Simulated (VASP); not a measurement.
Runs of VASP 6.6.1 on GdO. The structure is cubic, space group Pm-3m (No. 221). The conventional cell has a = 2.802 Å, b = 2.802 Å, c = 2.802 Å, α = 90.00°, β = 90.00°, γ = 90.00°. Gd (site symmetry m-3m) has 8 O at 2.43 Å as nearest neighbours. Around O (site symmetry m-3m) lie 8 Gd at 2.43 Å. The cell comes from a database or a generator and needn't be the stable form of this composition.

```tsv
spin	U	fixed moment (μB)	k mesh	supercell	pressure (GPa)	moment (μB)
collinear, antiferromagnetic start	Gd f U = 5 eV	-	7 × 7 × 4	[1, 0, 0, 0, 1, 0, 0, 0, 2]	41.9	0.00
collinear, random start	Gd f U = 5 eV	-	7 × 7 × 7	-	41.4	7.24
collinear, antiferromagnetic start	Gd f U = 8 eV	-	5 × 5 × 7	[1, 1, 0, -1, 1, 0, 0, 0, 1]	(a)	0.00
collinear, zero start	Gd f U = 8 eV	-	7 × 7 × 7	-	42.0	(b)
collinear, ferromagnetic start	Gd f U = 8 eV	4	7 × 7 × 7	-	52.0	4.00
```

Alike in all rows: task single point; level PBEsol+U; potentials or basis VASP PAW PBE potentials, recommended; cell as given; cutoff (eV) 520; smearing gaussian 0.05 eV.

Problem. Fill in the values left out.

Solution. (a) 42.9; (b) 7.22.

Caveats: so large a pressure means that the cell lies far from this level's equilibrium, or that cutoff or potentials fall short; the potentials were made for another functional, which shifts forces and pressure; moment held away from its start (some runs).

Cost: 5 timed runs behind this (PBEsol+U single point; inputs of 2 to 4 atoms) took 18 s to 3.8 min of wall time each (median 61 s), on one MPI rank of Intel Xeon Platinum 8488C (Sapphire Rapids). Launch command: `mpirun -np 1 vasp_std > vasp.out`. The hosts were shared, so the times are rough.

Follow-up:

There is a warning in the output of one of the VASP runs behind these results (GdO, PBEsol+U, 7×7×7 mesh):

```
Your highest band is occupied at some k-points! Unless you are
performing a calculation for an insulator or semiconductor, without
unoccupied bands, you have included TOO FEW BANDS!! Please increase
the parameter NBANDS in file INCAR to ensure that the highest band
is unoccupied at all k-points. It is always recommended to include
a few unoccupied bands to accelerate the convergence of
molecular-dynamics runs (even for insulators or semiconductors),
since the presence of unoccupied bands improves wavefunction
prediction and helps to suppress 'band-crossings'.
```

With 17 bands the highest one wasn't always empty. A run without an empty band can't tell whether further states should be occupied, and if they should, its results are off.

The run was repeated with this line in the INCAR, all else as before:

```
NBANDS = 24
```

The warning no longer appears.

|  | first run | second run |
| --- | --- | --- |
| pressure (GPa) | 41.36 | 41.18 |
| size of the cell's net moment (μB) | 7.24 | 7.22 |

Here the values hardly move, which could only be known by checking.

Both runs used VASP 6.6.1, the later one in a build with local bug fixes. The second took 31 s on one core of an Intel Xeon Platinum 8375C, on a shared host.
